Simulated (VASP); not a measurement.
# ScAlN2 (P4/mmm) in VASP: notebook

The runs below take ScAlN2 through G0W0 quasiparticle levels, with PBE, LDA, PBEsol.

Program: VASP 6.6.1. These are calculated values, not measurements. Logs are shortened: lines on timing, memory, paths and dates and some standing lists are left out, and cuts for length are marked.

## (1) The cell of the first run

The structure is tetragonal, space group P4/mmm (No. 123). The conventional cell has a = 3.045 Å, b = 3.045 Å, c = 4.319 Å, α = 90.00°, β = 90.00°, γ = 90.00°. Within 2.8 Å of Sc (site symmetry 4/mmm) lie 6 N at 2.15 to 2.16 Å. Within 2.8 Å of N (site symmetry 4/mmm) lie 4 Al at 2.15 Å and 2 Sc at 2.16 Å. N (site symmetry 4/mmm) has 4 Sc at 2.15 Å and 2 Al at 2.16 Å within 2.8 Å. Al (site symmetry 4/mmm) has 6 N at 2.15 to 2.16 Å within 2.8 Å.

## (2) G0W0 quasiparticle levels, PBE

POSCAR

```
ScAlN2
1.0
    3.0446085499      0.0000000000      0.0000000000
    0.0000000000      3.0446085499      0.0000000000
    0.0000000000      0.0000000000      4.3189807773
Sc N Al
1 2 1
Direct
    0.0000000000      0.0000000000      0.0000000000
    0.0000000000      0.0000000000      0.5000000000
    0.5000000000      0.5000000000      0.0000000000
    0.5000000000      0.5000000000      0.5000000000
```

INCAR.step1

```
SYSTEM = ScAlN2
PREC = Accurate ; ENCUT = 500
EDIFF = 1E-8 ; ISMEAR = 0
SIGMA = 0.01 ; LREAL = .False.
LASPH = .True. ; NELM = 80
ALGO = Normal ; LWAVE = .True.
LCHARG = .False. ; GGA = PE
```

INCAR.step2

```
SYSTEM = ScAlN2
PREC = Accurate ; ENCUT = 500
EDIFF = 1E-8 ; ISMEAR = 0
SIGMA = 0.01 ; LREAL = .False.
LASPH = .True. ; NELM = 1
ALGO = Exact ; LWAVE = .True.
LCHARG = .False. ; GGA = PE
NBANDS = 65 ; LOPTICS = .True.
ISTART = 1
```

INCAR.step3

```
SYSTEM = ScAlN2
PREC = Accurate ; ENCUT = 500
EDIFF = 1E-8 ; ISMEAR = 0
SIGMA = 0.01 ; LREAL = .False.
LASPH = .True. ; ALGO = EVGW0
LWAVE = .False. ; LCHARG = .False.
GGA = PE ; NELMGW = 1
NBANDS = 65 ; ENCUTGW = 60.0
NOMEGA = 48 ; PRECFOCK = Fast
ISTART = 1 ; NBANDSGW = 20
```

KPOINTS

```
regular mesh
0
Gamma
  4 4 2
  0 0 0
```

Potentials or basis: VASP PAW PBE potentials, release 64 (Sc_sv_GW, N_GW, Al_GW).

On the command line:

```bash
$ cat potpaw_PBE.64/Sc_sv_GW/POTCAR potpaw_PBE.64/N_GW/POTCAR potpaw_PBE.64/Al_GW/POTCAR > POTCAR
$ cp INCAR.step1 INCAR
$ mpirun -np 1 vasp_std > vasp.out
$ cp INCAR.step2 INCAR
$ mpirun -np 1 vasp_std > vasp.out
$ cp INCAR.step3 INCAR
$ mpirun -np 1 vasp_std > vasp.out
```

OUTCAR:

```text
SYSTEM = ScAlN2
   PREC = Accurate
   ENCUT = 500
   EDIFF = 1E-8
   ISMEAR = 0
   LREAL = .False.
   LASPH = .True.
   GGA = PE
   NELMGW = 1
   ENCUTGW = 60.0
   PRECFOCK = Fast
   ISTART = 1

 ion  position               nearest neighbor table
   1  0.000  0.000  0.000-   3 2.15   3 2.15   3 2.15   3 2.15   2 2.16   2 2.16
   2  0.000  0.000  0.500-   4 2.15   4 2.15   4 2.15   4 2.15   1 2.16   1 2.16
   3  0.500  0.500  0.000-   1 2.15   1 2.15   1 2.15   1 2.15
   4  0.500  0.500  0.500-   2 2.15   2 2.15   2 2.15   2 2.15

  LATTYP: Found a simple tetragonal cell.
 ALAT       =     3.0446085499
 C/A-ratio  =     1.4185668556

  Lattice vectors:

 A1 = (   3.0446085499,   0.0000000000,   0.0000000000)
 A2 = (   0.0000000000,   3.0446085499,   0.0000000000)
 A3 = (   0.0000000000,   0.0000000000,   4.3189807773)

Analysis of symmetry for initial positions (statically):
=====================================================================
 Subroutine PRICEL returns:
 Original cell was already a primitive cell.

 Routine SETGRP: Setting up the symmetry group for a
 simple tetragonal supercell.

 Subroutine GETGRP returns: Found 16 space group operations
 (whereof 16 operations were pure point group operations)
 out of a pool of 16 trial point group operations.

The static configuration has the point symmetry D_4h.

Analysis of symmetry for dynamics (positions and initial velocities):
=====================================================================
 Subroutine PRICEL returns:
 Original cell was already a primitive cell.

 Routine SETGRP: Setting up the symmetry group for a
 simple tetragonal supercell.

 Subroutine GETGRP returns: Found 16 space group operations
 (whereof 16 operations were pure point group operations)
 out of a pool of 16 trial point group operations.

The dynamic configuration has the point symmetry D_4h.

 Subroutine INISYM returns: Found 16 space group operations
 (whereof 16 operations are pure point group operations),
 and found     1 'primitive' translations

----------------------------------------------------------------------------------------

                                     Primitive cell

  volume of cell :      40.0354

  direct lattice vectors                    reciprocal lattice vectors
     3.044608550  0.000000000  0.000000000     0.328449449  0.000000000  0.000000000
     0.000000000  3.044608550  0.000000000     0.000000000  0.328449449  0.000000000
     0.000000000  0.000000000  4.318980777     0.000000000  0.000000000  0.231536108

  length of vectors
     3.044608550  3.044608550  4.318980777     0.328449449  0.328449449  0.231536108

  position of ions in fractional coordinates (direct lattice)
     0.000000000  0.000000000  0.000000000
     0.000000000  0.000000000  0.500000000
     0.500000000  0.500000000  0.000000000
     0.500000000  0.500000000  0.500000000

  ion indices of the primitive-cell ions
   primitive index   ion index
                 1           1
                 2           2
                 3           3
                 4           4

----------------------------------------------------------------------------------------

 KPOINTS: regular mesh

Automatic generation of k-mesh.
 Grid dimensions read from file:
 generate k-points for:    4    4    2

 Generating k-lattice:

  Cartesian coordinates                     Fractional coordinates (reciprocal lattice)
     0.082112362  0.000000000  0.000000000     0.250000000  0.000000000  0.000000000
     0.000000000  0.082112362  0.000000000     0.000000000  0.250000000  0.000000000
     0.000000000  0.000000000  0.115768054     0.000000000  0.000000000  0.500000000

  Length of vectors
     0.082112362  0.082112362  0.115768054

  Shift w.r.t. Gamma in fractional coordinates (k-lattice)
     0.000000000  0.000000000  0.000000000

 Subroutine IBZKPT returns following result:
 ===========================================

 Found     12 irreducible k-points:

 Following reciprocal coordinates:
            Coordinates               Weight
  0.000000  0.000000  0.000000      1.000000
  0.250000  0.000000  0.000000      4.000000
  0.500000  0.000000  0.000000      2.000000
  0.250000  0.250000  0.000000      4.000000
  0.500000  0.250000  0.000000      4.000000
  0.500000  0.500000  0.000000      1.000000
  0.000000  0.000000  0.500000      1.000000
  0.250000  0.000000  0.500000      4.000000
  0.500000  0.000000  0.500000      2.000000
  0.250000  0.250000  0.500000      4.000000
  0.500000  0.250000  0.500000      4.000000
  0.500000  0.500000  0.500000      1.000000
   k-points           NKPTS =     12   k-points in BZ     NKDIM =     32   number of bands    NBANDS=     65
   number of dos      NEDOS =    301   number of ions     NIONS =      4
   total plane-waves  NPLWV =  18432
   dimension x,y,z NGX =    24 NGY =   24 NGZ =   32
   dimension x,y,z NGXF=    48 NGYF=   48 NGZF=   64
   ions per type =               1   2   1
   NGX,Y,Z   is equivalent  to a cutoff of  13.10, 13.10, 12.32 a.u.
   NGXF,Y,Z  is equivalent  to a cutoff of  26.21, 26.21, 24.63 a.u.
 SYSTEM =  ScAlN2
   PREC   = accura    normal or accurate (medium, high low for compatibility)
   ISTART =      1    job   : 0-new  1-cont  2-samecut
   ICHARG =      0    charge: 1-file 2-atom 10-const
   ISPIN  =      1    spin polarized calculation?
   LNONCOLLINEAR =      F non collinear calculations
   LSORBIT =      F    spin-orbit coupling
   LASPH  =      T    aspherical Exc in radial PAW
   ENCUT  =  500.0 eV  36.75 Ry    6.06 a.u.   5.55  5.55  7.87*2*pi/ulx,y,z
   NELM   =     60;   NELMIN=  2; NELMDL=  0     # of ELM steps
   EDIFF  = 0.1E-07   stopping-criterion for ELM
   LREAL  =      F    real-space projection
   EDIFFG = 0.1E-06   stopping-criterion for IOM
   NSW    =      0    number of steps for IOM
   IBRION =     -1    ionic relax: 0-MD 1-quasi-New 2-CG
   NFREE  =      0    steps in history (QN), initial steepest desc. (CG)
   ISIF   =      0    stress and relaxation
   ISYM   =      3    0-nonsym 1-usesym 2-fastsym
   POTIM  = 0.5000    time-step for ionic-motion
   TEBEG  =    0.0;   TEEND  =   0.0 temperature during run
   PSTRESS=    0.0 pullay stress
   NELECT =      24.0000    total number of electrons
   NUPDOWN=      -1.0000    fix difference up-down
   EMIN   =  10.00;   EMAX   =-10.00  energy-range for DOS
   EFERMI =   0.00;   METHOD = LEGACY
   ISMEAR =     0;   SIGMA  =   0.01  broadening in eV -4-tet -1-fermi 0-gaus
   EFERMI_NEDOS =   21; number of points for ismear=-14 and -15
   IALGO  =     38    algorithm
   IMIX   =      4    mixing-type and parameters
     AMIX     =   0.40;   BMIX     =  1.00
     AMIX_MAG =   1.60;   BMIX_MAG =  1.00
  volume/ion in A,a.u.               =      10.01        67.54
  Fermi-wavevector in a.u.,A,eV,Ry     =   1.380375  2.608531 25.925030  1.905436
  Thomas-Fermi vector in A             =   2.505258
   LORBIT       =      0    0 simple, 1 ext, 2 COOP (PROOUT), +10 PAW based schemes
   GGA     = PE    functional components
   LHFCALC =     T    Hartree Fock is set to
   PRECFOCK=fast      Normal, Fast or Accurate (Low or Medium for compatibility)
   ENCUT4O =  -1.0   cutoff for four orbital integrals eV
   NKREDX  =     1    reduce k-point grid by
   NKREDY  =     1    reduce k-point grid by
   NKREDZ  =     1    reduce k-point grid by
   AEXX    =    1.0000 exact exchange contribution
   HFSCREEN=    0.0000 screening length (either q_TF or 0.3 A-1)
   HFSCREENC=   0.0000 screening length for correlation (either q_TF or 0.3 A-1)
   ENCUTFOCK=  -1.0 apply spherical cutoff to Coloumb kernel
   IVDW    =     0    specifies the selected vdW correction
   LEPSILON=     F    determine dielectric tensor
   LRPA    =     F    only Hartree local field effects (RPA)
   LRPAFORCE           =     F    calculate RPA forces
   ENCUTGW             =  60.0    cutoff for response function in eV
   ENCUTGWSOFT         =  48.0    soft cutoff for Coulomb kernel in GW response function in eV
   ENCUTLF             =  -1.0    cutoff for local field effects
   NELMGW              =     1    number of iterations in solving QP/BSE equation
   NELMHF              =     1    number of iterations in the inner HF iteration
   NKREDLFX            =     1    NKREDLFY  =   1   NKREDLFZ  =   1
 non-spin polarized calculation
 Gauss-broadening in eV      SIGMA  =   0.01
  energy-cutoff  :      500.00
  volume of cell :       40.04
 maximum number of plane-waves:      1032
 NGX is ok and might be reduce to    24
  NGX = 14; NGY = 14; NGZ = 20
   NGX = 11   NGY = 11   NGZ = 15
 maximum number of plane-waves:        56
 NGX is ok and might be reduce to    10

 QP shifts <psi_nk| G(iteration)W_0 |psi_nk>: iteration 1
 for sc-GW calculations column KS-energies equals QP-energies in previous step
 and V_xc(KS)=  KS-energies - (<T + V_ion + V_H > + <T+V_H+V_ion>^1  + <V_x>^1)

 k-point   1 :       0.0000    0.0000    0.0000
  band No.  KS-energies  QP-energies   sigma(KS)   V_xc(KS)     V^pw_x(r,r')   Z            occupation Imag(sigma)

      1     -39.5316     -42.2015     -27.0514     -22.9074     -38.1950       0.6443       2.0000       1.3489
      2     -18.3213     -19.6553     -23.7380     -21.8848     -31.2000       0.7198       2.0000       0.9094
      3     -18.0240     -19.3143     -24.0091     -22.2147     -31.4384       0.7191       2.0000       0.8351
      4     -18.0240     -19.3143     -24.0091     -22.2147     -31.4384       0.7191       2.0000       0.8351
      5      -7.2664      -8.1900     -16.4118     -15.0979     -24.8061       0.7030       2.0000       1.4825
      6      -4.8983      -5.6851     -18.0029     -16.8861     -26.0685       0.7045       2.0000       1.1683
[... 12 lines left out ...]
     19      16.2503      17.1678     -10.0276     -11.1817      -5.0120       0.7950       0.0000      -0.3314
     20      18.5431      19.3903     -11.5911     -12.6426      -6.2497       0.8056       0.0000      -0.3799

 k-point   2 :       0.2500    0.0000    0.0000
  band No.  KS-energies  QP-energies   sigma(KS)   V_xc(KS)     V^pw_x(r,r')   Z            occupation Imag(sigma)

      1     -39.5031     -42.1771     -27.0724     -22.9339     -38.2141       0.6461       2.0000       1.3410
      2     -18.3396     -19.6115     -23.6219     -21.8457     -31.2351       0.7161       2.0000       0.9276
      3     -18.2891     -19.6203     -23.7755     -21.9311     -31.2227       0.7218       2.0000       0.8908
      4     -17.9832     -19.2816     -24.0594     -22.2559     -31.4523       0.7199       2.0000       0.8088
      5      -6.5625      -7.4691     -16.7731     -15.4897     -24.9775       0.7065       2.0000       1.3796
      6      -4.5613      -5.3606     -18.2980     -17.1782     -26.2062       0.7138       2.0000       1.1204
[... 12 lines left out ...]
     19      17.3945      18.6584     -11.7070     -13.3361      -6.5152       0.7758       0.0000      -0.4010
     20      19.1669      20.3888     -11.8516     -13.4300      -6.3860       0.7741       0.0000      -0.4950

 k-point   3 :       0.5000    0.0000    0.0000
  band No.  KS-energies  QP-energies   sigma(KS)   V_xc(KS)     V^pw_x(r,r')   Z            occupation Imag(sigma)

      1     -39.4745     -42.1632     -27.0939     -22.9608     -38.2337       0.6505       2.0000       1.3328
      2     -18.6365     -19.8851     -23.2783     -21.5255     -31.0626       0.7124       2.0000       1.0078
      3     -18.2564     -19.5862     -23.8135     -21.9782     -31.2463       0.7246       2.0000       0.8717
      4     -17.9420     -19.2455     -24.1087     -22.2982     -31.4670       0.7199       2.0000       0.7794
      5      -5.5087      -6.3588     -17.4077     -16.2081     -25.5126       0.7087       2.0000       1.2528
      6      -4.4954      -5.3408     -18.2748     -17.1064     -25.9127       0.7235       2.0000       1.0816
[... 12 lines left out ...]
     19      17.5398      19.9443     -17.5663     -20.8638     -11.4020       0.7292       0.0000      -0.5714
     20      17.7664      18.6865     -10.8469     -12.0070      -5.9040       0.7932       0.0000      -0.3719
[... 169 lines left out ...]
 k-point  11 :       0.5000    0.2500    0.5000
  band No.  KS-energies  QP-energies   sigma(KS)   V_xc(KS)     V^pw_x(r,r')   Z            occupation Imag(sigma)

      1     -39.4468     -42.1492     -27.1176     -22.9861     -38.2518       0.6541       2.0000       1.3230
      2     -18.5392     -19.8181     -23.4411     -21.6547     -31.1200       0.7159       2.0000       0.9745
      3     -18.2866     -19.5577     -23.6933     -21.9202     -31.2176       0.7169       2.0000       0.8459
      4     -18.1981     -19.5070     -23.8417     -22.0274     -31.3083       0.7215       2.0000       0.8643
      5      -4.7176      -5.5270     -18.2349     -17.1025     -26.1322       0.7148       2.0000       1.1322
      6      -4.5422      -5.3826     -18.1349     -16.9769     -25.9392       0.7257       2.0000       1.1265
[... 12 lines left out ...]
     19      16.7604      18.0262     -12.2168     -13.8531      -6.9564       0.7736       0.0000      -0.4032
     20      16.7861      19.1235     -17.2421     -20.4289     -11.3971       0.7335       0.0000      -0.4849

 k-point  12 :       0.5000    0.5000    0.5000
  band No.  KS-energies  QP-energies   sigma(KS)   V_xc(KS)     V^pw_x(r,r')   Z            occupation Imag(sigma)

      1     -39.4200     -42.1340     -27.1511     -23.0106     -38.2690       0.6555       2.0000       1.3193
      2     -18.4461     -19.7597     -23.6012     -21.7765     -31.1731       0.7199       2.0000       0.9488
      3     -18.4461     -19.7597     -23.6012     -21.7765     -31.1731       0.7199       2.0000       0.9488
      4     -18.2557     -19.5344     -23.7441     -21.9668     -31.2548       0.7195       2.0000       0.8371
      5      -5.1455      -5.9130     -17.8465     -16.7531     -25.9831       0.7019       2.0000       1.2023
      6      -4.0814      -4.8816     -18.5038     -17.4010     -26.2818       0.7256       2.0000       1.0728
[... 12 lines left out ...]
     19      17.6524      18.5608     -10.0475     -11.1986      -4.6132       0.7892       0.0000      -0.4326
     20      17.7113      18.6595     -10.7675     -11.9611      -5.8174       0.7944       0.0000      -0.3558
```

It took 2.6 min on 1 thread of Intel Xeon Platinum 8488C (Sapphire Rapids), shared host; peak memory 0.47 GiB.

What came out:

```yaml
Band_gap_on_the_k_mesh_mean-field_level: 0.62 eV, direct
Quasiparticle_gap: 1.55 eV
Least_direct_quasiparticle_gap: 1.55 eV
```

Caveat: the k points lie up to 0.73 Å⁻¹ apart; screening cutoff and mesh are small and nothing is extrapolated, so the quasiparticle values aren't converged. A k mesh can miss the band edges.

(Part 1 of 2 ends here.)

A closer look at the VASP input:

There is a warning in the output of one of the VASP runs behind these results (ScAlN2, GW on PBE, 4×4×2 mesh):

```
Automatic setting of frequency mesh for GW failed. Frequency mesh
properly not suitable for determining QP energies. Consider
increasing number of kpoints.
```

The frequency grid, with NOMEGA = 48 and OMEGAMAX left to VASP, is too coarse for a Kohn–Sham gap of 0.62 eV. The warning speaks of k-points, but it appears when OMEGAMAX/NOMEGA is more than about half the Kohn–Sham gap, and a denser frequency grid ends it on the same k mesh.

So the calculation was run again with these lines in the INCAR, and nothing else changed:

```
NOMEGA = 112
OMEGAMAX = 30
```

The warning no longer appears. A third run, with NOMEGA = 208, tests whether that is enough.

|  | first run | second run | third run |
| --- | --- | --- | --- |
| quasiparticle gap (eV) | 1.55 | 1.37 | 1.32 |

The coarse grid made the gap 0.18 eV wider than the second run's. Refining further moves it by only 0.05 eV, so about 1.32 eV is the value to keep from these settings. The k mesh, the bands and the response cutoff are unchanged, so this says nothing about their convergence.

All runs used VASP 6.6.1, the later ones in a build with local bug fixes that don't change this comparison. The second took 206 s on one core of an Intel Xeon Platinum 8375C, on a shared host.
